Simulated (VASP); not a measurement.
## GW on CaS (Oldhamite)

Wanted: how far GW moves the Kohn-Sham levels of CaS (Oldhamite). The cell is of the rock-salt type, one of the forms listed for this formula. The start is a cell from a database of measured crystal structures.

Main program and level: VASP 6.6.1; PBE; plane waves and PAW (Ca_sv_GW, S_GW), in the first sound run; inputs show where later runs differ.

Most raw output is cut from this account.

The database entry behind the starting cell differs from later determinations by our own check (0.1 to 0.3 % short, probably kX units), so it need not match the best structure at ambient conditions.

### Step 1. Starting point

It takes space group Fm-3m (No. 225, cubic). The conventional cell has a = 5.686 Å, b = 5.686 Å, c = 5.686 Å, α = 90.00°, β = 90.00°, γ = 90.00°. Nearest to Ca lie 6 S at 2.84 Å. Nearest to S lie 6 Ca at 2.84 Å. Farther neighbours and most contacts between anions are not listed.

### Step 2. Ground state

The orbitals come from a self-consistent PBE run with a tight EDIFF and a narrow smearing. KPOINTS_OPT adds the bands along a path, which shows whether the mesh holds the band edges.

The input, INCAR:

```
SYSTEM = CaS
PREC = Accurate
ENCUT = 300
EDIFF = 1E-08
NELM = 100
ISMEAR = 0
SIGMA = 0.01
LREAL = .FALSE.
ALGO = Normal
GGA = PE
NBANDS = 14
LORBIT = 11
LWAVE = .TRUE.
LCHARG = .FALSE.
KPAR = 8
```

The input, POSCAR:

```
CaS
1.0
    0.0000000000      2.8430000000      2.8430000000
    2.8430000000      0.0000000000      2.8430000000
    2.8430000000      2.8430000000      0.0000000000
Ca S
1 1
Direct
    0.0000000000      0.0000000000      0.0000000000
    0.5000000000      0.5000000000      0.5000000000
```

The input, KPOINTS:

```
Automatic mesh
0
Gamma
4 4 4
0 0 0
```

The input, KPOINTS_OPT:

```
Line mode
12
Line-mode
Reciprocal
  0.00000000   0.00000000   0.00000000 GAMMA
  0.50000000   0.00000000   0.50000000 X

  0.50000000   0.00000000   0.50000000 X
  0.50000000   0.25000000   0.75000000 W

  0.50000000   0.25000000   0.75000000 W
  0.37500000   0.37500000   0.75000000 K

  0.37500000   0.37500000   0.75000000 K
  0.00000000   0.00000000   0.00000000 GAMMA

  0.00000000   0.00000000   0.00000000 GAMMA
  0.50000000   0.50000000   0.50000000 L

  0.50000000   0.50000000   0.50000000 L
  0.62500000   0.25000000   0.62500000 U

  0.62500000   0.25000000   0.62500000 U
  0.50000000   0.25000000   0.75000000 W

  0.50000000   0.25000000   0.75000000 W
  0.50000000   0.50000000   0.50000000 L

  0.50000000   0.50000000   0.50000000 L
  0.37500000   0.37500000   0.75000000 K

  0.62500000   0.25000000   0.62500000 U
  0.50000000   0.00000000   0.50000000 X
```

The projector-augmented-wave data sets are Ca_sv_GW and S_GW (PBE family, release 64).

The run is started by

```
$ mpirun -np 8 vasp_std
```

It took 6.2 s on 8 MPI ranks of Intel Xeon Platinum 8488C (Sapphire Rapids), shared host; peak memory 1 GiB; 44 s of CPU time.

This step gave:

* free energy (TOTEN): -15.29 eV
* Fermi energy: 4.225 eV
* pressure: -0.4747 GPa
* least gap on mesh and path: 2.347 eV
* least direct gap on mesh and path: 3.159 eV

The highest empty bands on the path are converged less tightly, to about 0.1 eV. The electronic bands at the labelled points (eV, zero at the valence-band top; v1 is the highest filled band, c1 the lowest empty one):

```csv
point,v3,v2,v1,c1,c2,c3,c4
Γ,0.00,0.00,0.00,4.16,4.16,4.16,4.18
0.55 of the way,-2.09,-0.59,-0.59,2.98,5.21,5.34,6.10
X,-2.29,-0.81,-0.81,2.35,5.60,6.04,6.79
0.45 of the way,-2.19,-1.16,-1.15,3.03,5.81,6.40,6.60
W,-1.79,-1.79,-1.56,4.82,4.82,6.01,6.43
0.55 of the way,-2.00,-1.83,-1.21,3.97,5.76,6.20,6.50
K,-2.05,-1.88,-1.03,3.67,6.31,6.43,6.43
0.55 of the way,-1.93,-0.82,-0.76,4.52,4.82,5.14,5.59
Γ,0.00,0.00,0.00,4.16,4.16,4.16,4.18
0.55 of the way,-2.03,-0.75,-0.75,4.34,5.10,5.10,6.40
L,-3.11,-1.16,-1.16,5.22,6.07,6.20,6.20
0.55 of the way,-2.69,-1.51,-1.12,4.74,5.79,6.20,6.79
U,-2.05,-1.88,-1.03,3.67,6.31,6.43,6.43
0.55 of the way,-1.97,-1.81,-1.28,4.08,5.61,6.14,6.48
W,-1.79,-1.79,-1.56,4.82,4.82,6.01,6.43
0.45 of the way,-2.56,-1.55,-1.19,4.96,5.22,6.48,6.73
L,-3.11,-1.16,-1.16,5.22,6.07,6.20,6.20
0.45 of the way,-2.81,-1.42,-1.13,4.92,5.78,6.19,6.78
K,-2.05,-1.88,-1.03,3.67,6.31,6.43,6.43
jump to U,-2.05,-1.88,-1.03,3.67,6.31,6.43,6.43
0.45 of the way,-2.22,-1.25,-0.89,2.83,5.92,6.46,6.65
X,-2.29,-0.81,-0.81,2.35,5.60,6.04,6.79
```

Of the projections kept (Ca, S), the largest for each band there; the rest of the weight can lie on other orbitals:

```csv
point,v3,v2,v1,c1,c2,c3,c4
Γ,S 0.98,S 0.98,S 0.98,Ca 0.93,Ca 0.93,Ca 0.93,Ca 0.60
X,S 0.89,S 0.95,S 0.95,Ca 0.90,Ca 0.93,Ca 0.83,Ca 0.91
W,S 0.88,S 0.88,S 0.77,Ca 0.80,Ca 0.80,Ca 0.91,Ca 0.90
K,S 0.88,S 0.78,S 0.88,Ca 0.81,Ca 0.89,Ca 0.91,Ca 0.99
Γ,S 0.98,S 0.98,S 0.98,Ca 0.93,Ca 0.93,Ca 0.93,Ca 0.60
L,S 0.65,S 0.81,S 0.81,S 0.74,Ca 0.87,Ca 0.98,Ca 0.98
```

The cell has a gap of 2.35 eV on mesh and path.

### Step 3. Empty bands, functional PBE

ALGO = Exact makes the empty bands from the converged ground state in one step. LOPTICS writes the k-derivatives of the orbitals (WAVEDER), which give the long-wavelength limit of the screening.

The input, INCAR:

```
SYSTEM = CaS
PREC = Accurate
ENCUT = 300
ISMEAR = 0
SIGMA = 0.01
LREAL = .FALSE.
GGA = PE
NBANDS = 296
ALGO = Exact
NELM = 1
LWAVE = .TRUE.
LCHARG = .FALSE.
LOPTICS = .TRUE.
NEDOS = 1000
CSHIFT = 0.1
```

POSCAR is that of step 2.

KPOINTS is that of step 2.

The run is started by

```
$ mpirun -np 8 vasp_std
```

Wall time 3.2 s (8 MPI ranks); peak memory 0.92 GiB; 20 s of CPU time.

The gap is read at the computed k points alone, so it is an upper bound if they miss the band edges.

A gap read on the k-mesh alone can miss the band edges.

Numbers from this step:

```
gap on the k-mesh              : 2.347 eV
least direct gap on the k-mesh : 3.159 eV
```

WAVECAR now holds 296 bands for 16 electrons. Its independent-particle dielectric tensor has xx, yy, zz = 5.9, 5.9, 5.9 on this mesh, which isn't tested for convergence in mesh or bands and lacks local fields.

### Step 4. evGW0

This step: evGW0 on PBE; plane waves and PAW (Ca_sv_GW, S_GW) (VASP 6.6.1).

The lowest NBANDSGW levels in G are updated for four passes while W stays fixed, so the result depends less on the starting levels.

The input, INCAR:

```
SYSTEM = CaS
PREC = Accurate
ENCUT = 300
ISMEAR = 0
SIGMA = 0.01
LREAL = .FALSE.
GGA = PE
NBANDS = 296
ALGO = EVGW0
NELMGW = 4
ENCUTGW = 200
NOMEGA = 64
PRECFOCK = Fast
NBANDSGW = 16
LWAVE = .FALSE.
LCHARG = .FALSE.
```

POSCAR is that of step 3.

KPOINTS is that of step 3.

The run is started by

```
$ mpirun -np 8 vasp_std
```

It took 4.1 min on 8 MPI ranks; peak memory 2.2 GiB; 32 min of CPU time.

This step gave:

```
quasiparticle gap on the mesh                 : 4.627 eV
smallest direct quasiparticle gap on the mesh : 5.538 eV
gap of the starting orbitals on the mesh      : 2.347 eV
```

QP gap by iteration, by row:

```csv
iteration,gap (eV),direct gap (eV)
1,4.224,5.111
2,4.555,5.46
3,4.616,5.526
4,4.628,5.538
```

GW takes the gap from 2.347 to 4.627 eV. The last pass still moved it by +12 meV. The value holds for 296 bands, ENCUTGW = 200 eV and this mesh, and isn't shown to be converged in them.

### Step 5. evGW

This step: evGW on PBE; plane waves and PAW (Ca_sv_GW, S_GW) (VASP 6.6.1).

The levels are updated in both G and W; wider gaps weaken the screening and open the gap further.

Edit INCAR of step 4 so:

```diff
@@ -8,3 +8,3 @@
 NBANDS = 296
-ALGO = EVGW0
+ALGO = EVGW
 NELMGW = 4
```

POSCAR is that of step 4.

KPOINTS is that of step 4.

The run is started by

```
$ mpirun -np 8 vasp_std
```

The job ended after 4 min (8 MPI ranks; peak memory 2.2 GiB).

This step gave:

```
quasiparticle gap on the mesh                 : 5.138 eV
smallest direct quasiparticle gap on the mesh : 6.085 eV
```

QP gap by iteration, by row:

```csv
iteration,gap (eV),direct gap (eV)
1,4.224,5.111
2,4.873,5.803
3,5.075,6.018
4,5.138,6.085
```

GW takes the gap from 2.347 to 5.138 eV. That is +511 meV against evGW0 on PBE. The last pass still moved it by +63 meV. The value holds for 296 bands, ENCUTGW = 200 eV and this mesh, and isn't shown to be converged in them.

### Step 6. QPGW0

This step: QPGW0 on PBE; plane waves and PAW (Ca_sv_GW, S_GW) (VASP 6.6.1).

Here the orbitals are updated too, by diagonalising a Hermitian self-energy in the bands up to NBANDSGW.

Edit INCAR of step 5 so:

```diff
@@ -8,3 +8,3 @@
 NBANDS = 296
-ALGO = EVGW
+ALGO = QPGW0
 NELMGW = 4
@@ -13,3 +13,3 @@
 PRECFOCK = Fast
-NBANDSGW = 16
+NBANDSGW = 24
 LWAVE = .FALSE.
```

POSCAR is that of step 5.

KPOINTS is that of step 5.

The run is started by

```
$ mpirun -np 8 vasp_std
```

Elapsed: 9.5 min, on 8 MPI ranks; peak memory 2.9 GiB; 76 min of CPU time.

Numbers from this step:

| Item | Value |
| --- | --- |
| quasiparticle gap on the mesh | 4.351 eV |
| smallest direct quasiparticle gap on the mesh | 5.287 eV |

QP gap by iteration, by row:

```csv
iteration,gap (eV),direct gap (eV)
1,4.096,4.99
2,4.35,5.268
3,4.368,5.299
4,4.351,5.287
```

GW takes the gap from 2.347 to 4.351 eV. That is -276 meV against evGW0 on PBE. The last pass still moved it by -17 meV. The value holds for 296 bands, ENCUTGW = 200 eV and this mesh, and isn't shown to be converged in them.

### Step 7. Orbitals for another starting point

This step: PBE; plane waves and PAW (Ca_sv_GW, S_GW) (VASP 6.6.1).

A hybrid converges faster from good orbitals, so a cheap PBE run writes WAVECAR first.

The input, INCAR:

```
SYSTEM = CaS
PREC = Accurate
ENCUT = 300
EDIFF = 1E-05
NELM = 100
ISMEAR = 0
SIGMA = 0.01
LREAL = .FALSE.
ALGO = Normal
GGA = PE
NBANDS = 14
LORBIT = 11
LWAVE = .TRUE.
LCHARG = .FALSE.
KPAR = 8
```

POSCAR is that of step 6.

KPOINTS is that of step 6.

The run is started by

```
$ mpirun -np 8 vasp_std
```

It took 2.2 s on 8 MPI ranks; peak memory 0.99 GiB.

Numbers from this step:

```yaml
fermi_energy: 4.223 eV
pressure: -0.4468 GPa
gap_on_the_k_mesh: 2.342 eV
least_direct_gap_on_the_k_mesh: 3.155 eV
```

The run ends at a pressure of -0.45 GPa.

### Step 8. Another starting point

This step: HSE06; plane waves and PAW (Ca_sv_GW, S_GW) (VASP 6.6.1).

To see how much the result owes to its start, the ground state is made again with HSE06. EDIFF is tight for accurate orbitals, and a narrow smearing avoids fractional occupations.

The input, INCAR:

```
SYSTEM = CaS
PREC = Accurate
ENCUT = 300
EDIFF = 1E-08
NELM = 100
ISMEAR = 0
SIGMA = 0.01
LREAL = .FALSE.
ALGO = Normal
LHFCALC = .TRUE.
AEXX = 0.25
GGA = PE
HFSCREEN = 0.2
LASPH = .TRUE.
NBANDS = 14
PRECFOCK = Fast
LORBIT = 11
LWAVE = .TRUE.
LCHARG = .FALSE.
KPAR = 8
```

POSCAR is that of step 7.

KPOINTS is that of step 7.

The WAVECAR or CHGCAR of an earlier step is read.

The run is started by

```
$ mpirun -np 8 vasp_std
```

Elapsed: 27 s, on 8 MPI ranks; peak memory 1.7 GiB.

The k-mesh is coarse for exact exchange; levels may shift by about 0.1 eV on a finer one. The PAW data sets were made with PBE, which is usual practice but a small mismatch for other functionals.

This step gave:

```yaml
free_energy_toten: -17.55 eV
fermi_energy: 3.588 eV
gap_on_the_k_mesh: 3.429 eV
least_direct_gap_on_the_k_mesh: 4.342 eV
```

### Step 9. Empty bands, functional HSE06

The next step needs empty bands that the ground-state run didn't converge, so the Hamiltonian is diagonalised exactly for NBANDS bands, in a single step. LOPTICS writes the k-derivatives of the orbitals (WAVEDER), which give the long-wavelength limit of the screening.

The input, INCAR:

```
SYSTEM = CaS
PREC = Accurate
ENCUT = 300
ISMEAR = 0
SIGMA = 0.01
LREAL = .FALSE.
LHFCALC = .TRUE.
AEXX = 0.25
GGA = PE
HFSCREEN = 0.2
LASPH = .TRUE.
NBANDS = 296
PRECFOCK = Fast
ALGO = Exact
NELM = 1
LWAVE = .TRUE.
LCHARG = .FALSE.
LOPTICS = .TRUE.
NEDOS = 1000
CSHIFT = 0.1
```

POSCAR is that of step 8.

KPOINTS is that of step 8.

The WAVECAR or CHGCAR of an earlier step is read.

The run is started by

```
$ mpirun -np 8 vasp_std
```

The job ended after 56 s (8 MPI ranks; peak memory 1.8 GiB).

### Step 10. G0W0

This step: G0W0 on HSE06; plane waves and PAW (Ca_sv_GW, S_GW) (VASP 6.6.1).

G0W0 keeps orbitals and screening fixed and shifts each of the lowest NBANDSGW levels once.

The input, INCAR:

```
SYSTEM = CaS
PREC = Accurate
ENCUT = 300
ISMEAR = 0
SIGMA = 0.01
LREAL = .FALSE.
LHFCALC = .TRUE.
AEXX = 0.25
GGA = PE
HFSCREEN = 0.2
LASPH = .TRUE.
NBANDS = 296
PRECFOCK = Fast
ALGO = EVGW0
NELMGW = 1
ENCUTGW = 200
NOMEGA = 64
NBANDSGW = 16
LWAVE = .FALSE.
LCHARG = .FALSE.
```

POSCAR is that of step 9.

KPOINTS is that of step 9.

The WAVECAR or CHGCAR of an earlier step is read.

The run is started by

```
$ mpirun -np 8 vasp_std
```

The job ended after 63 s (8 MPI ranks; peak memory 2.9 GiB).

Numbers from this step:

```yaml
quasiparticle_gap_on_the_mesh: 4.650 eV
smallest_direct_quasiparticle_gap_on_the_mesh: 5.582 eV
gap_of_the_starting_orbitals_on_the_mesh: 3.429 eV
```

GW takes the gap from 3.429 to 4.650 eV. That is +425 meV against the one-shot pass on PBE. The value holds for 296 bands, ENCUTGW = 200 eV and this mesh, and isn't shown to be converged in them.

### Step 11. Summary

This step: GW series: evGW0 on PBE, evGW on PBE, QPGW0 on PBE, G0W0 on HSE06; plane waves and PAW (VASP 6.6.1).

Derived from the runs above.

Cost is wall time times ranks on a shared host, with the step that makes the empty bands. GW runs:

```csv
level,bands,ENCUTGW (eV),NOMEGA,k mesh,starting gap (eV),quasiparticle gap (eV),direct gap (eV),cost (core minutes)
evGW0 on PBE,296,200,64,4x4x4,2.347,4.628,5.538,33.37
evGW on PBE,296,200,64,4x4x4,2.347,5.138,6.085,32.44
QPGW0 on PBE,296,200,64,4x4x4,2.347,4.351,5.287,76.71
G0W0 on HSE06,296,200,64,4x4x4,3.429,4.65,5.582,15.87
```

### Step 12. Summary of results

| Quantity | Value |
| --- | --- |
| evGW0 on PBE, 296 bands, ENCUTGW 200 eV, NOMEGA 64, mesh 4×4×4 | 2.347 → 4.627 eV |
| evGW on PBE, 296 bands, ENCUTGW 200 eV, NOMEGA 64, mesh 4×4×4 | 2.347 → 5.138 eV |
| QPGW0 on PBE, 296 bands, ENCUTGW 200 eV, NOMEGA 64, mesh 4×4×4 | 2.347 → 4.351 eV |
| G0W0 on HSE06, 296 bands, ENCUTGW 200 eV, NOMEGA 64, mesh 4×4×4 | 3.429 → 4.650 eV |

evGW0 gives a quasiparticle gap of 4.627 eV on the mesh, 2.28 eV over the PBE gap on the same mesh. On mesh and path the starting valence top lies at Γ and the conduction bottom at (0.5, 0.5, 0), so the starting gap is indirect. Both points lie on the GW mesh. Over the final values of the levels run here the gap spans 4.35 to 5.14 eV. In evGW0 the first pass, which is the one-shot result, gives 4.224 eV and pass 4 gives 4.628 eV; the last pass changed the gap by +12 meV, so more passes would move it further. In evGW the first pass, which is the one-shot result, gives 4.224 eV and pass 4 gives 5.138 eV; the last pass changed the gap by +63 meV, so more passes would move it further. In QPGW0 the first pass gives 4.096 eV and pass 4 gives 4.351 eV; the last pass changed the gap by -17 meV, so more passes would move it further. One-shot gaps: 4.224 eV from PBE and 4.650 eV from HSE06. The starting gaps span 1.08 eV and the one-shot gaps 0.43 eV. Bands, response cutoff and mesh weren't tested for convergence. Not tabulated here, as repeats of values shown or as unfit to read for their mesh, reference level or band range: eps2 curves (empty bands); eps1 curves and static values (empty bands); gaps (empty bands).

### Rerun on a finer frequency grid

One setting of the run of step 4 needs a second look, although the log doesn't warn of it: the frequency grid. NOMEGA = 64 has to cover frequencies up to 289 eV, and near 10 eV its points are 0.92 eV apart. Unless CSHIFT is set, fewer frequencies also mean a wider broadening of the response, and a wide broadening shifts the quasiparticle levels.

The rerun takes more frequencies, sets the end of the grid's dense part (OMEGAMAX), and fixes CSHIFT so that grid and broadening can be tested one at a time. After a fresh ground state and empty bands, the GW step runs with these changes:

```diff
-NOMEGA = 64
+NOMEGA = 384
+MAXMEM = 1400
+OMEGAMAX = 30
+CSHIFT = 0.2
```

MAXMEM only caps each rank's memory. Started by `mpirun -np 8 vasp_std`, it gives these band edges in OUTCAR:

```text
 k-point   1 :       0.0000    0.0000    0.0000
  band No. old QP-enery  QP-energies   sigma(KS)   T+V_ion+V_H  V^pw_x(r,r')   Z            occupation Imag(sigma)
    ...
      8       2.8476       2.8405     -14.4967      17.3350     -16.1660       0.7632       2.0000       0.0291
    ...
 k-point   7 :       0.5000    0.5000    0.0000
  band No. old QP-enery  QP-energies   sigma(KS)   T+V_ion+V_H  V^pw_x(r,r')   Z            occupation Imag(sigma)
    ...
      9       7.4252       7.4287      -9.1533      16.5829      -5.2223       0.8047       0.0000      -0.0426
```

One finer run alone wouldn't show convergence, so it is part of a series:

| run | NOMEGA | OMEGAMAX (eV) | CSHIFT (eV) | spacing near 10 eV (eV) | gap (eV) | wall time |
| --- | --- | --- | --- | --- | --- | --- |
| first run | 64 | default | default | 0.92 | 4.627 | 4.1 min |
| the same again | 64 | default | default | 0.92 | 4.628 | 6.1 min |
| test | 192 | 30 | 0.4 | 0.30 | 4.607 | 5.3 min |
| test | 192 | 30 | 0.2 | 0.30 | 4.583 | 5.1 min |
| rerun | 384 | 30 | 0.2 | 0.15 | 4.588 | 7.3 min |

Doubling the grid from 192 to 384 points moves the gap by 5 meV. Halving the broadening from 0.4 to 0.2 eV moves it by 24 meV. The rerun is thus converged in the frequency integration to about 0.03 eV. The first run was on 8 MPI ranks of Intel Xeon Platinum 8488C (Sapphire Rapids), shared host. The new runs used another build of VASP 6.6.1, on 8 MPI ranks of AMD EPYC (Zen 3) in a virtual machine, shared host.

Each of these GW runs was repeated in this way:

| run | first gap (eV) | rerun (eV) | change (eV) | direct gap (eV) | NOMEGA | last doubling (eV) | wall time, on various hosts |
| --- | --- | --- | --- | --- | --- | --- | --- |
| evGW0 on PBE (step 4) | 4.627 | 4.588 | -0.039 | 5.538 → 5.503 | 64 → 384 | +0.005 | 4.1 min (8 ranks) → 7.3 min (8 ranks) |
| evGW on PBE (step 5) | 5.138 | 5.118 | -0.020 | 6.085 → 6.066 | 64 → 384 | -0.003 | 4 min (8 ranks) → 7.1 min (8 ranks) |
| QPGW0 on PBE (step 6) | 4.351 | 4.293 | -0.058 | 5.287 → 5.234 | 64 → 384 | -0.010 | 9.5 min (8 ranks) → 18 min (8 ranks) |
| G0W0 on HSE06 (step 10) | 4.650 | 4.628 | -0.022 | 5.582 → 5.563 | 64 → 384 | -0.003 | 63 s (8 ranks) → 82 s (8 ranks) |

The gaps move by -0.058 to -0.020 eV. The reruns' values replace the first ones, but for the doubts below. Any other number above that rests on the quasiparticle levels is still that of the coarse grid. Convergence in the bands, the response cutoff and the k mesh is a separate matter, which this test doesn't settle.

- EvGW on PBE (step 5). The last of its 4 passes still moves the gap by 0.06 eV, so it hasn't reached self-consistency.
- QPGW0 on PBE (step 6). Iterated levels are sensitive to grid and broadening: over the finer runs of its series the gap ranges from 4.29 to 4.33 eV and the direct gap from 5.23 to 5.27 eV, so the rerun's is at least that uncertain.

[Lines on the potential files, build, host, timing and source positions are cut from VASP's logs without a mark.]

[Logs are printed without paths, hosts, clocks, repeated set-up lines and the standing remarks that a program may print on its own settings, such as how far it seeks lower states.]

[Hosts, paths, dates, database ids (printed as entryN), source tags and the programs' standing remarks are cut or masked in the printed files.]

[Pressures printed for these runs are not shown converged in the cutoff: they can be off by several GPa and have the wrong sign.]

[In band tables of VASP the shares of atoms and orbitals are scaled to a sum of 1 inside the atoms' spheres.]
